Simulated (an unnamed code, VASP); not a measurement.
# NiS: VASP beside the unnamed code, part 2 of 2

Aim: how closely do two programs agree when they are given the same cell, functional and k mesh?  Valence electrons are named where the data sets of a main pair hold unlike numbers.

VASP 6.6.1 and the unnamed code.

So far: The starting structure; VASP: single point, PBEsol.

## Step 3: unnamed code: single point, PBEsol

Level of this step: the unnamed code beside VASP: Kohn-Sham DFT, plane waves, PBEsol (unnamed code).

The unnamed code runs on its default PAW (the set named soft_2) files.

The same cell, functional, mesh and smearing now go to the unnamed code, which takes its cutoff from its data sets.

Contents of input.yaml:

```yaml
crystal:
  lattice:
    - [3.4395, 0.0, 0.0]
    - [-1.71975, 2.9786943763, 0.0]
    - [0.0, 0.0, 5.3514]
  atoms:
    - { symbol: Ni, position: [0.0, 0.0, 0.5], spin: 1.0 }
    - { symbol: Ni, position: [0.0, 0.0, 0.0], spin: -1.0 }
    - { symbol: S, position: [0.6666666667, 0.3333333333, 0.75] }
    - { symbol: S, position: [0.3333333333, 0.6666666667, 0.25] }
hamiltonian:
  xc: pbesol
  pseudopotentials: { kind: paw }
magnetization:
  spin_polarized: true
kpoints:
  mp_grid: { grid: [8, 8, 4] }
scf:
  occupations: { method: gaussian, width: 0.05 }
  n_extra_bands: 8
output:
  forces: true
  stress: true
  eigenvalues: true
```

The run is started by

```sh
dft run input.yaml --threads 2 --pin off --max-ram 4608MiB --backend cpu --events-out ev --progress --plain --runs-dir out
```

Some long numbers in the logs are rounded to 6 decimals here.

What it wrote:

```text
scf.n_extra_bands = 8 over 24 filled bands (N_el = 48.0): the run solves 32 bands
Engine: dft, x86_64-unknown-linux-gnu
Pseudopotentials: kind: paw
Pseudopotential: Ni, paw, valence charge 18, recommended cutoff 420 eV (normal), Ni.paw
Pseudopotential: S, paw, valence charge 6, recommended cutoff 420 eV (normal), S.paw
Functional definition: PBEsol
  exchange = pbesol_x
  correlation = pbesol_c
Crystal: 4 atoms, lattice volume = 54.826 Å³
Basis set: ecut = 420 eV, 1085 PW (Γ), exchange–correlation on 48×48×72 points (8 copies of the dense FFT grid, shifted against one another)
Bands: 32, of which v1, the nominal top of the filled ones, is band 24 counted from 1 (23 counted from 0)
Symmetry: 12 space group operations
Space group: P-3m1 (ITA 164), of the structure as read, at distance tolerance 3.8e-5 Å
Magnetic group: BNS 194.269 (UNI 1499), of the structure as read, at distance tolerance 3.8e-5 Å
k-points: 35 of 256
Non-local potential: Ni, projectors of the file, l = 0: 3, l = 1: 2, l = 2: 3, l = 3: 1
Non-local potential: S, projectors of the file, l = 0: 2, l = 1: 2, l = 2: 2
PAW form: soft (Blöchl's): semilocal exchange-correlation on the pseudo side does not see the compensation charge
PAW frozen core: Ni, regenerated for the run's functional, and the local potential with it (the file was generated under x = pbe(κ = 0.804, μ = 0.219515), c = pbe(β = 0.066725))
PAW frozen core: S, regenerated for the run's functional, and the local potential with it (the file was generated under x = pbe(κ = 0.804, μ = 0.219515), c = pbe(β = 0.066725))
PAW one-centre angular grid: Ni, 590 points (default); XC on 64 Gauss nodes
PAW one-centre angular grid: S, 110 points (default); XC on 64 Gauss nodes
Initial density: superposition of atomic densities (chi_scale 0.1, normalization cell)
Starting moments: Σ|m| = 2 μB on 2 of 4 sites
Starting magnetic order: altermagnet, g-wave, bulk spin-momentum locking; spin-degenerate planes through Γ normal to [0 0 1], [1 -1 0], [1 2 0], [2 1 0] of the run's lattice
Initial wavefunctions: pseudopotential atomic-orbital guess
Functional: x = pbesol(κ = 0.804, μ = 0.123457), c = pbesol(β = 0.046)
iter 1 solved again at ethr=6.47e-4 eV; its pass at ethr=3.10e-3 eV (dr2=3.11e-1 eV) is discarded
SCF iter   1: F=—  HF=-13377.919171 eV  |F-HF|=—  |Δ(HF+E_count)|=         —  Δρ=3.23e-2 (↑3.23e-2 ↓3.23e-2)  dr2=3.12e-1  dr2_m=2.46e-1  M=0.000 μB ∫|m|=1.555 μB  β_m=0.30  ethr=6.47e-4  ⟨swp⟩=1.6  Hψ=11576  notcnv=0
Mixer restart at iter 1: flushing history
preconditioner: auto → Kerker (q_TF=auto, 2.668 Å⁻¹)  [metal: Δε(μ)=0.040 eV  Ē_g=9.186 eV  σ=0.050 eV  W_gap=0.41  n_scr=22 (ndim 8)  ℏωp=28.4 eV  f_vac=0.000  D(μ)=2.59/eV (n_scr^D=22)]
spin=Collinear: Kerker preconditioning applied to the charge; magnetization (m = ρ↑ − ρ↓) channel mixes plain (no charge-response kernel on spin).
SCF iter   2: F=—  HF=-13378.878787 eV  |F-HF|=—  |Δ(HF+E_count)|=   9.60e-1  Δρ=3.62e-2 (↑3.62e-2 ↓3.62e-2)  dr2=5.35e-1  dr2_m=4.32e-1  M=0.000 μB ∫|m|=1.209 μB  β_m=0.65  ethr=6.47e-4  ⟨swp⟩=1.6  Hψ=2359  notcnv=0
preconditioner: auto → Resta (q_TF=auto, 2.668 Å⁻¹)  ε∞=10.4  [insulator: Δε(μ)=0.054 eV  Ē_g=9.274 eV  σ=0.050 eV  W_gap=0.51  n_scr=22 (ndim 8)  ℏωp=28.4 eV  f_vac=0.000  D(μ)=2.17/eV (n_scr^D=22)  ε∞_Penn≈10.4]
spin=Collinear: Resta preconditioning applied to the charge; magnetization (m = ρ↑ − ρ↓) channel mixes plain (no charge-response kernel on spin).
SCF iter   3: F=—  HF=-13380.605074 eV  |F-HF|=—  |Δ(HF+E_count)|=    1.73e0  Δρ=2.66e-2 (↑2.66e-2 ↓2.66e-2)  dr2=2.88e-1  dr2_m=3.02e-1  M=0.000 μB ∫|m|=0.941 μB  β_m=0.82  ethr=6.47e-4  ⟨swp⟩=3.9  Hψ=4787  notcnv=0
SCF iter   4: F=—  HF=-13381.361484 eV  |F-HF|=—  |Δ(HF+E_count)|=   7.56e-1  Δρ=3.52e-2 (↑3.51e-2 ↓3.52e-2)  dr2=1.24e0  dr2_m=2.22e-1  M=0.000 μB ∫|m|=0.491 μB  β_m=0.59  ethr=6.00e-4  ⟨swp⟩=2.6  Hψ=4591  notcnv=0  defer=176  recentre
SCF iter   5: F=—  HF=-13381.076043 eV  |F-HF|=—  |Δ(HF+E_count)|=   2.85e-1  Δρ=1.66e-2 (↑1.66e-2 ↓1.65e-2)  dr2=1.15e-2  dr2_m=1.34e-1  M=-0.000 μB ∫|m|=0.581 μB  β_m=0.55  ethr=6.00e-4  ⟨swp⟩=2.7  Hψ=4244  notcnv=0  defer=176
SCF iter   6: F=—  HF=-13381.094614 eV  |F-HF|=—  |Δ(HF+E_count)|=   1.86e-2  Δρ=1.25e-2 (↑1.25e-2 ↓1.25e-2)  dr2=7.20e-3  dr2_m=7.45e-2  M=-0.000 μB ∫|m|=0.455 μB  β_m=0.77  ethr=2.39e-5  ⟨swp⟩=2.0  Hψ=4086  notcnv=0  defer=186
SCF iter   7: F=—  HF=-13381.095705 eV  |F-HF|=—  |Δ(HF+E_count)|=   1.09e-3  Δρ=6.92e-3 (↑6.92e-3 ↓6.84e-3)  dr2=4.05e-4  dr2_m=2.37e-2  M=-0.000 μB ∫|m|=0.295 μB  β_m=0.73  ethr=1.50e-5  ⟨swp⟩=2.0  Hψ=3865  notcnv=0  defer=186
SCF iter   8: F=—  HF=-13381.095558 eV  |F-HF|=—  |Δ(HF+E_count)|=   1.48e-4  Δρ=4.04e-3 (↑3.76e-3 ↓4.04e-3)  dr2=4.85e-4  dr2_m=7.47e-3  M=0.001 μB ∫|m|=0.192 μB  β_m=0.86  ethr=8.43e-7  ⟨swp⟩=2.0  Hψ=4024  notcnv=0  defer=186
[...]
SCF iter  12: F=—  HF=-13381.095671 eV  |F-HF|=—  |Δ(HF+E_count)|=   1.65e-5  Δρ=1.20e-4 (↑1.20e-4 ↓1.04e-4)  dr2=1.63e-5  dr2_m=4.14e-7  M=0.000 μB ∫|m|=0.004 μB  β_m=0.91  ethr=5.93e-8  ⟨swp⟩=2.0  Hψ=3226  notcnv=0  defer=186
SCF iter  13: F=—  HF=-13381.095672 eV  |F-HF|=—  |Δ(HF+E_count)|=   5.03e-7  Δρ=7.52e-5 (↑7.35e-5 ↓7.52e-5)  dr2=8.57e-6  dr2_m=2.07e-8  M=0.000 μB ∫|m|=0.001 μB  β_m=0.73  ethr=3.39e-8  ⟨swp⟩=2.5  Hψ=3657  notcnv=0  defer=186
SCF iter  14: F=—  HF=-13381.095671 eV  |F-HF|=—  |Δ(HF+E_count)|=   9.47e-7  Δρ=3.56e-5 (↑3.56e-5 ↓3.18e-5)  dr2=1.85e-6  dr2_m=1.25e-8  M=0.000 μB ∫|m|=0.001 μB  β_m=0.86  ethr=1.79e-8  ⟨swp⟩=1.2  Hψ=2286  notcnv=0  defer=186
SCF iter  15: F=—  HF=-13381.095671 eV  |F-HF|=—  |Δ(HF+E_count)|=   1.26e-7  Δρ=1.23e-5 (↑1.23e-5 ↓1.07e-5)  dr2=2.31e-7  dr2_m=3.70e-10  M=-0.000 μB ∫|m|=0.000 μB  β_m=0.71  ethr=3.86e-9  ⟨swp⟩=1.9  Hψ=2504  notcnv=0  defer=186
SCF iter  16: F=—  HF=-13381.095671 eV  |F-HF|=—  |Δ(HF+E_count)|=   2.12e-8  Δρ=1.30e-6 (↑1.30e-6 ↓6.53e-7)  dr2=5.19e-10  dr2_m=3.27e-10  M=-0.000 μB ∫|m|=0.000 μB  β_m=0.85  ethr=4.81e-10  ⟨swp⟩=2.0  Hψ=2651  notcnv=0  defer=186
SCF iter  17: F=-13381.095671 eV  HF=-13381.095671 eV  |F-HF|=1.04e-8  |Δ(HF+E_count)|=   1.20e-9  Δρ=2.54e-6 (↑2.54e-6 ↓2.37e-6)  dr2=1.13e-8  dr2_m=1.63e-11  M=-0.000 μB ∫|m|=0.000 μB  ethr=1.08e-12  ⟨swp⟩=6.3  Hψ=9048  notcnv=0
SCF 1 converged in 17 iterations: F = -13381.095671 eV  dr2 = 1.13e-8
  greatest PAW one-centre occupation: 1.001 electrons in one spin orbital (limit 2), on the Ni atom at site 0 (counted from 0), in its partial waves of l = 1
Initial density: read from a saved state, or passed on in memory by an earlier SCF of this step, an earlier step, the calling program or the single point that the run made first
Starting moments: Σ|m| = 2 μB on 2 of 4 sites; this step starts from the density that it was given
Initial wavefunctions: those read from a saved state, or passed on in memory by an earlier step or the calling program
iter 1 solved again at ethr=2.36e-11 eV; its pass at ethr=2.08e-6 eV (dr2=1.13e-8 eV) is discarded
SCF iter   1: F=—  HF=-13381.095671 eV  |F-HF|=—  |Δ(HF+E_count)|=         —  Δρ=2.54e-6 (↑2.54e-6 ↓2.37e-6)  dr2=1.13e-8  dr2_m=1.62e-11  M=-0.000 μB ∫|m|=0.000 μB  ethr=2.36e-11  ⟨swp⟩=1.0  Hψ=10408  notcnv=0
preconditioner: auto → Kerker (q_TF=auto, 2.668 Å⁻¹)  [metal: Δε(μ)=0.030 eV  Ē_g=9.550 eV  σ=0.050 eV  W_gap=0.31  n_scr=22 (ndim 8)  ℏωp=28.4 eV  f_vac=0.000  D(μ)=2.78/eV (n_scr^D=22)]
spin=Collinear: Kerker preconditioning applied to the charge; magnetization (m = ρ↑ − ρ↓) channel mixes plain (no charge-response kernel on spin).
SCF iter   2: F=—  HF=-13381.088135 eV  |F-HF|=—  |Δ(HF+E_count)|=   7.54e-3  Δρ=7.33e-3 (↑7.25e-3 ↓7.33e-3)  dr2=5.00e-2  dr2_m=1.25e-2  M=-0.000 μB ∫|m|=0.696 μB  ethr=2.08e-6  ⟨swp⟩=1.3  Hψ=10424  notcnv=0
SCF iter   3: F=—  HF=-13381.095502 eV  |F-HF|=—  |Δ(HF+E_count)|=   7.37e-3  Δρ=4.12e-4 (↑3.44e-4 ↓4.12e-4)  dr2=3.34e-5  dr2_m=6.04e-5  M=0.000 μB ∫|m|=0.107 μB  ethr=2.08e-6  ⟨swp⟩=1.0  Hψ=5821  notcnv=0
an SCF towards Hund's moment on open shells that bore less, with the run's symmetry operations kept, reached no lower state that the run goes on to. This is no proof of a minimum
WARN: the starting moments were not kept: the SCF closed with an absolute magnetisation of 7.4e-6 μB, where they sum to 2 μB in size (2 sites). That is at most 0.1 of that sum. Measured as dr2_m measures the in/out step, that magnetisation stands 8.8e-11 eV from none, at or under the dr2_threshold of 1.0e-7 eV: it is no larger than a step whose dr2_m would equal this threshold. The system may hold no moment; this SCF [...]
SCF converged after 17 iterations
Magnetization: -0.0000 μB (24.0000 up, 24.0000 down)
Absolute magnetization: 0.0000 μB (∫|ρ↑−ρ↓|, with the PAW one-centre terms)
Spin contamination: 0.0000 ħ² per cell (⟨S²⟩ above its minimum at these occupations)
Per-site moments (μB) at R_I (Å): [(3.539950911494868e-7, 0.987697), (-5.434034678000539e-6, 0.987697), (-4.849873980199126e-7, 0.987697), (-4.849873979025151e-7, 0.987697)]
Free energy (F): -13381.095671 eV
Harris-Foulkes:  -13381.095671 eV  (|F-HF|=1.04e-8)
Internal energy: -13381.092193 eV  (E = F + TS)
E sigma→0 (E₀):  -13381.093932 eV
Entropy (-TS):   -0.003478 eV (-0.869 meV/atom)
Fermi energy:    12.696482 eV
--- Per-component energies (eV) ---
  E_band       = -705.514538
  E_kinetic    = 778.010112
  E_local      = -9009.389511  (includes V_loc(G=0)·N_el)
  E_nonlocal   = 1343.145746
  E_hartree    = 3823.958960
  E_xc         = -359.272954
  E_vxc        = -391.008505  (∫ρ·V_xc dr)
  E_paw        = -4367.695915  (= ΣΔE_a)
  E_vpaw       = -1074.187149  (= ΣTr[D̂ρ^β])
  E_aug_tail   = 0.000937  (compensation charges beyond the density's cutoff)
  E_ewald      = -5590.368044
  E_core_change = 0.518476  (= ΣΔE_core)
  E_smearing   = -0.003478  (= −TS)
  E_closure    = -0.000000  (closes the sum)
  Σ components = -13381.095671   (vs F -13381.095671, Δ=0.00e0)
--- Forces (eV/Å), atoms counted from 1 ---
  atom   1  Ni     0.00000000    -0.00000000     0.00000000
  atom   2  Ni     0.00000000     0.00000000     0.00000000
  atom   3  S      0.00000000    -0.00000000    -0.00002624
  atom   4  S      0.00000000     0.00000000     0.00002624
  max |Σ_I F_I| component: 4.63e-18 eV/Å
--- Stress (GPa, compression-positive) ---
       -8.353626       0.000000      -0.000000
        0.000000      -8.353626      -0.000000
       -0.000000       0.000000     -12.770165
  P = ⅓ Tr σ = -9.8258 GPa (-98.258 kbar)
--- Band table (eV; the first three rows and the last of 70) ---
  k-point 0 ↑: bands = [... 20 lower, 11.2582, 11.2582, 11.7602, 12.2826, 14.1896, 14.1896, 16.2430, 16.8012, ... 4 higher]
  k-point 1 ↑: bands = [... 20 lower, 11.0501, 11.8781, 12.1629, 12.1629, 13.9529, 13.9529, 16.7857, 17.6697, ... 4 higher]
  k-point 2 ↑: bands = [... 20 lower, 11.1586, 11.1586, 13.2384, 13.2384, 13.2384, 13.2384, 17.8566, 17.8566, ... 4 higher]
  k-point 34 ↓: bands = [... 20 lower, 11.2490, 11.2490, 11.6146, 11.6146, 13.8967, 13.8967, 17.6515, 17.6515, ... 4 higher]
```

Run time: 13 s. Hardware: 2 threads of Intel Xeon 6975P-C (Granite Rapids), shared host; peak memory 0.65 GiB; 24 s of CPU time.

The run ends at a pressure of -9.83 GPa.

## Step 4: Side by side

Known differences besides the potentials themselves: the data sets hold 48 valence electrons in the unnamed code (on its default PAW (the set named soft_2) files) and 32 in VASP; the cutoff is 420 eV in the unnamed code and 400 eV in VASP; the unnamed code makes its cores anew for this functional, VASP keeps those of its PBE data sets; VASP leaves aspherical gradient terms in its spheres out (LASPH is not set), the unnamed code keeps them. Total energies have different zeros and are not compared.

Compared:

| quantity | unnamed code | VASP | difference |
| --- | --- | --- | --- |
| pressure (GPa) | -9.83 | -9.88 | +0.05 |

The unnamed code's pressure holds a Pulay correction of 0.03 GPa; VASP's holds none.

## Step 5: Results

| Quantity | Value |
| --- | --- |
| difference in pressure (single point, PBEsol) | 0.052 GPa |

What this shows: The difference in pressure is 0.052 GPa (single point, PBEsol), within the 1 GPa picked in this series as the mark of a large difference. The data sets hold unlike numbers of valence electrons (48 in the unnamed code and 32 in VASP), so part of the differences may come from the potentials. How closely two codes agree says nothing of how well the functional describes the real material.

[Lines on the potential files, build, host, timing and source positions are cut from VASP's logs without a mark.]

[Logs are printed without paths, hosts, clocks, repeated set-up lines and the standing remarks that a program may print on its own settings, such as how far it seeks lower states.]

[Hosts, paths, dates, database ids (printed as entryN), source tags and the programs' standing remarks are cut or masked in the printed files.]

[VASP runs that did not converge can be left out without a line of their own.]
